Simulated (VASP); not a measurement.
A run of VASP 6.6.1 is set up as follows.

Contents of INCAR:

```
SYSTEM = SbW2
  PREC = Accurate
  ENCUT = 600
  EDIFF = 1E-6
  ISMEAR = -1
  SIGMA = 0.05
  LREAL = .False.
  LASPH = .True.
  NELM = 100
  ALGO = Fast
  ISIF = 3
  LWAVE = .False.
  LCHARG = .False.
  GGA = RP
  IBRION = 2
  NSW = 60
  EDIFFG = -0.02
```

Contents of KPOINTS:

```
regular mesh
0
Gamma
  7 7 7
  0 0 0
```

File POSCAR:

```
SbW2
1.0
    0.0000000000      3.1330100000      3.1330100000
    3.1330100000      0.0000000000      3.1330100000
    3.1330100000      3.1330100000      0.0000000000
Sb W
1 2
Direct
    0.5000000000      0.5000000000      0.5000000000
    0.2500000000      0.2500000000      0.2500000000
    0.7500000000      0.7500000000      0.7500000000
```

Potentials or basis: VASP PAW PBE potentials, release 64 (Sb, W_sv).

Command:

```sh
$ cat potpaw_PBE.64/Sb/POTCAR potpaw_PBE.64/W_sv/POTCAR > POTCAR
$ mpirun -np 1 vasp_std > vasp.out
```

(1) What does it give for the space group after relaxing?

(2) Estimate the relaxed cell.

Answers

(1) Fm-3m (No. 225).

(2) a = 4.454 Å, b = 4.454 Å, c = 4.454 Å, α = 60.00°, β = 60.00°, γ = 60.00°.

Run time: the RPBE cell relaxation behind this (3 atoms in its input) took 45 s (wall time) on one MPI rank of Intel Xeon 6975P-C (Granite Rapids). The host was shared with other jobs.

Checking the settings:

The output of the VASP run above holds a warning:

```
Your highest band is occupied at some k-points! Unless you are
performing a calculation for an insulator or semiconductor, without
unoccupied bands, you have included TOO FEW BANDS!! Please increase
the parameter NBANDS in file INCAR to ensure that the highest band
is unoccupied at all k-points. It is always recommended to include
a few unoccupied bands to accelerate the convergence of
molecular-dynamics runs (even for insulators or semiconductors),
since the presence of unoccupied bands improves wavefunction
prediction and helps to suppress 'band-crossings'.
```

With 20 bands the highest one wasn't always empty. A run without an empty band can't tell whether further states should be occupied, and if they should, its results are off.

The run was repeated with this line in the INCAR, and nothing else changed:

```
NBANDS = 28
```

The warning no longer appears.

|  | first run | second run |
| --- | --- | --- |
| relaxed length of the first cell vector (Å) | 4.454 | 4.454 |

Here the values hardly move, which could only be known by checking.

Both runs used VASP 6.6.1, the later one in a build with local bug fixes that don't change this comparison. The second took 66 s on one core of an Intel Xeon 6975P-C, on a shared host.
